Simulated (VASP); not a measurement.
A run of VASP 6.6.1 is set up as follows.

The input INCAR:

```
SYSTEM = Ca
PREC = Accurate ; ENCUT = 600
EDIFF = 1E-7 ; ISMEAR = 1
SIGMA = 0.05 ; LREAL = .FALSE.
LASPH = .TRUE. ; NELM = 80
ALGO = Normal ; ISIF = 8
LWAVE = .FALSE. ; LCHARG = .FALSE.
GGA = PS ; IBRION = 2
NSW = 80 ; EDIFFG = -0.03
```

File KPOINTS:

```
Automatic mesh
0
G
  4 4 4
  0 0 0
```

Contents of POSCAR:

```
Ca
1.0
    5.5900000000      0.0000000000      0.0000000000
    0.0000000000      5.5900000000      0.0000000000
    0.0000000000      0.0000000000      5.5900000000
Ca
4
Direct
    0.0000000000      0.0000000000      0.0000000000
    0.0000000000      0.5000000000      0.5000000000
    0.5000000000      0.0000000000      0.5000000000
    0.5000000000      0.5000000000      0.0000000000
```

Potentials or basis: VASP PAW PBE potentials, release 64 (Ca_sv).

The run is started by

```sh
$ cat potpaw_PBE.64/Ca_sv/POTCAR > POTCAR
$ mpirun -np 1 vasp_std > vasp.out
```

Question: Predict the relaxed cell.

Answer: a = 5.477 Å, b = 5.477 Å, c = 5.477 Å, α = 90.00°, β = 90.00°, γ = 90.00°.

Question: Estimate the space group after relaxing (to 0.05 Å).

Answer: Fm-3m (No. 225).

Final structure:
```
Ca
1.0
     5.47728    0.00000    0.00000
     0.00000    5.47728    0.00000
     0.00000    0.00000    5.47728
Ca
4
Direct
  0.00000 0.00000 0.00000
  0.00000 0.50000 0.50000
  0.50000 0.00000 0.50000
  0.50000 0.50000 0.00000
```

The PBEsol cell relaxation behind this (4 atoms in its input) took 9.8 min of wall time on one MPI rank of AMD EPYC 7571. The host was shared with other jobs.

A closer look at the VASP input:

There is a warning in the output of the VASP run above:

```
Your highest band is occupied at some k-points! Unless you are
performing a calculation for an insulator or semiconductor, without
unoccupied bands, you have included TOO FEW BANDS!! Please increase
the parameter NBANDS in file INCAR to ensure that the highest band
is unoccupied at all k-points. It is always recommended to include
a few unoccupied bands to accelerate the convergence of
molecular-dynamics runs (even for insulators or semiconductors),
since the presence of unoccupied bands improves wavefunction
prediction and helps to suppress 'band-crossings'.
```

With 24 bands the highest one wasn't always empty. A run without an empty band can't tell whether further states should be occupied, and if they should, its results are off.

The run was repeated with this line in the INCAR, all else as before:

```
NBANDS = 34
```

The warning no longer appears.

|  | first run | second run |
| --- | --- | --- |
| relaxed length of the first cell vector (Å) | 5.477 | 5.478 |

Here the values hardly move, which could only be known by checking.

Both runs used VASP 6.6.1, the later one in a build with local bug fixes. The second took 177 s on one core of an Intel Xeon Platinum 8259CL, on a shared host.
